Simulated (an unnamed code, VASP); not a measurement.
**MgO in VASP and in the unnamed code**

Contents of INCAR:

```
SYSTEM = MgO
PREC = Accurate
ENCUT = 600
EDIFF = 1E-6
ISMEAR = 0
SIGMA = 0.01
LREAL = .False.
LASPH = .True.
NELM = 120
ALGO = Normal
ISIF = 2
LWAVE = .False.
LCHARG = .False.
GGA = CA
NBANDS = 24
GGA_COMPAT = .False.
```

KPOINTS

```
Automatic mesh
0
Gamma
  12 12 6
  0 0 0
```

POSCAR

```
MgO
1.0
    3.4840197800      0.0000000000      0.0000000000
   -1.7420098900      3.0172496368      0.0000000000
    0.0000000000      0.0000000000      4.1853204555
Mg O
2 2
Direct
    0.3333333333      0.6666666667      0.2500000000
    0.6666666667      0.3333333333      0.7500000000
    0.6666666667      0.3333333333      0.2500000000
    0.3333333333      0.6666666667      0.7500000000
```

Input for the unnamed code:

```yaml
crystal:
  lattice:
    - [3.48401978, 0.0, 0.0]
    - [-1.74200989, 3.0172496368, 0.0]
    - [0.0, 0.0, 4.1853204555]
  atoms:
    - { symbol: Mg, position: [0.3333333333, 0.6666666667, 0.25] }
    - { symbol: Mg, position: [0.6666666667, 0.3333333333, 0.75] }
    - { symbol: O, position: [0.6666666667, 0.3333333333, 0.25] }
    - { symbol: O, position: [0.3333333333, 0.6666666667, 0.75] }
kpoints:
  mp_grid: { grid: [12, 12, 6] }
  band_path:
    path:
      - [0.0, 0.0, 0.0]
      - [0.5, 0.0, 0.0]
      - [0.3333333333, 0.3333333333, 0.0]
      - [0.0, 0.0, 0.5]
      - [0.5, 0.0, 0.5]
      - [0.3333333333, 0.3333333333, 0.5]
    npoints: 1
hamiltonian:
  xc: lda
scf:
  occupations: { method: fixed }
  n_extra_bands: 5
output:
  forces: true
  stress: true
  eigenvalues: true
```

Alike in both runs: task single point; functional LDA; k mesh 12 × 12 × 6; no spin polarisation.

|  | VASP | unnamed code |
| --- | --- | --- |
| version | VASP 6.6.1 | unnamed code |
| potentials or method | VASP PAW LDA potentials, release 64 (Mg_sv, O) | plane waves, PAW |
| plane-wave cutoff (eV) | 600 | 420 |
| occupations | gaussian, width 0.01 eV | fixed |
| valence electrons in the cell | 32 | 32 |

The unnamed code gave:

```
gap on the k mesh at the Fermi level (eV) : 3.33
```

Question: Estimate VASP's values.

Answer: gap on the k mesh at the Fermi level (eV): 3.34.

LDA's correlation is that of Perdew and Zunger in VASP and of Perdew and Wang (1992) in the unnamed code.

Noted on VASP's run: the cutoff is short for stress, so the pressure is rough.

Checking the settings:

There is a fault in the input of the VASP run above. ENCUT = 600 eV leaves little margin over the default cutoff (ENMAX) of the Mg_sv potential. An incomplete basis shows most in the stress, where it acts as a false pressure (Pulay stress), and so also in a relaxed cell. The usual choice for stresses is about 1.3 times the largest ENMAX.

So the calculation was run again with this line in the INCAR, all else as before:

```
ENCUT = 650
```

|  | first run | second run |
| --- | --- | --- |
| pressure (GPa) | -3.79 | -4.10 |
| gap on the k mesh (eV) | 3.34 | 3.34 |

With the change the pressure falls by 0.31 GPa. As far as this setting goes, the second run's values are the better ones. The other settings and the input cell are as before, and weren't tested.

Both runs used VASP 6.6.1, the later one in a build with local bug fixes that don't change this comparison.

The programs were launched with these commands:

- VASP: `mpirun -np 1 vasp_std > vasp.out`
- unnamed code: `dft run input.yaml --threads 2 --pin off --max-ram 2211MiB --backend cpu --events-out ev --progress --plain --runs-dir out`
